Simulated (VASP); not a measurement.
The system is Hf3SnS4.

```
Hf Sn S
1.0
     3.72213    0.03217    0.04083
    -1.83320    3.10045   -0.02156
     0.19779   -0.00639   17.78009
Hf Sn S
3 1 4
Direct
  0.67866 0.32707 0.00451
  0.31234 0.65674 0.37444
  0.33728 0.65352 0.63156
  0.01648 0.00429 0.49944
  0.00532 0.01830 0.92049
  0.35828 0.68153 0.08473
  0.67452 0.34921 0.29359
  0.67565 0.34470 0.70455
```

The cell was built by a generator and needn't be a form met in nature.

- Program: VASP 6.6.1
- Task: relaxation of cell and atoms
- Functional: PBE
- Potentials or basis: VASP PAW PBE potentials, release 64 (Hf_pv, Sn_d, S)
- Cutoff: 520 eV
- k mesh: 7 × 7 × 2
- Occupations: gaussian, width 0.15 eV
- Spin: no spin polarisation

At the start: pressure -2.5 GPa; volume 25.78 Å³/atom.

Q: Where does the relaxation end?

A: Over 16 steps the energy falls by 31.8 meV/atom and the volume is 24.69 Å³/atom (-4.2 %); space group Cm (No. 8, to 0.05 Å).

Step by step:
```tsv
step	energy change (eV)	largest force (eV/Å)	pressure (GPa)	volume (Å³)
1	0.0000	1.0002	-2.49	206.21
2	-0.1528	0.7283	2.59	194.44
3	-0.1764	0.7472	1.07	197.41
4	-0.2256	0.3947	-0.46	199.12
5	-0.2267	0.4016	-0.29	198.89
6	-0.2432	0.1541	-0.14	198.02
7	-0.2467	0.1586	-0.04	197.46
8	-0.2509	0.0725	0.13	197.10
9	-0.2513	0.0802	0.16	196.97
10	-0.2506	0.1344	0.31	196.71
11	-0.2513	0.0939	0.23	196.90
12	-0.2531	0.0812	-0.23	197.74
13	-0.2531	0.0774	-0.17	197.65
14	-0.2541	0.0481	0.07	197.25
15	-0.2542	0.0407	0.05	197.34
16	-0.2544	0.0237	0.03	197.48
```

Final structure:
```
Hf Sn S
1.0
     3.61636   -0.00113   -0.00931
    -1.80851    3.13522    0.00880
    -0.04286    0.02371   17.42103
Hf Sn S
3 1 4
Direct
  0.68064 0.34328 0.00322
  0.33283 0.67024 0.37464
  0.34017 0.66739 0.62674
  0.00544 0.00187 0.50073
  0.01258 0.01004 0.91947
  0.34864 0.67419 0.08697
  0.66418 0.33652 0.29579
  0.67405 0.33182 0.70575
```

Time and hardware: the PBE cell relaxation behind this (8 atoms in its input) took 11 min (wall time) on 4 MPI ranks of Intel Xeon Platinum 8488C (Sapphire Rapids). Launch command: `mpirun -np 4 vasp_std > vasp.out`. The host was shared with other jobs, which can slow a run.

A second look at the settings:

The output of the VASP run above holds a warning:

```
You have a (more or less) 'small supercell' and for smaller cells
it is recommended to use the reciprocal-space projection scheme!
The real-space optimization is not efficient for small cells and it
is also less accurate ...
Therefore, set LREAL=.FALSE. in the INCAR file.
```

LREAL = Auto evaluates the projectors on a real-space grid. That approximation is meant to save time in large cells, and LREAL = .FALSE. avoids its error.

So the calculation was run again with this line in the INCAR, and nothing else changed:

```
LREAL = .FALSE.
```

The warning no longer appears.

|  | first run | second run |
| --- | --- | --- |
| relaxed volume per atom (Å³) | 24.69 | 24.69 |

Here the values hardly move, which could only be known by checking.

Both runs used VASP 6.6.1, the later one in a build with local bug fixes. The second took 21 min on one core of an Intel Xeon 6975P-C, on a shared host.
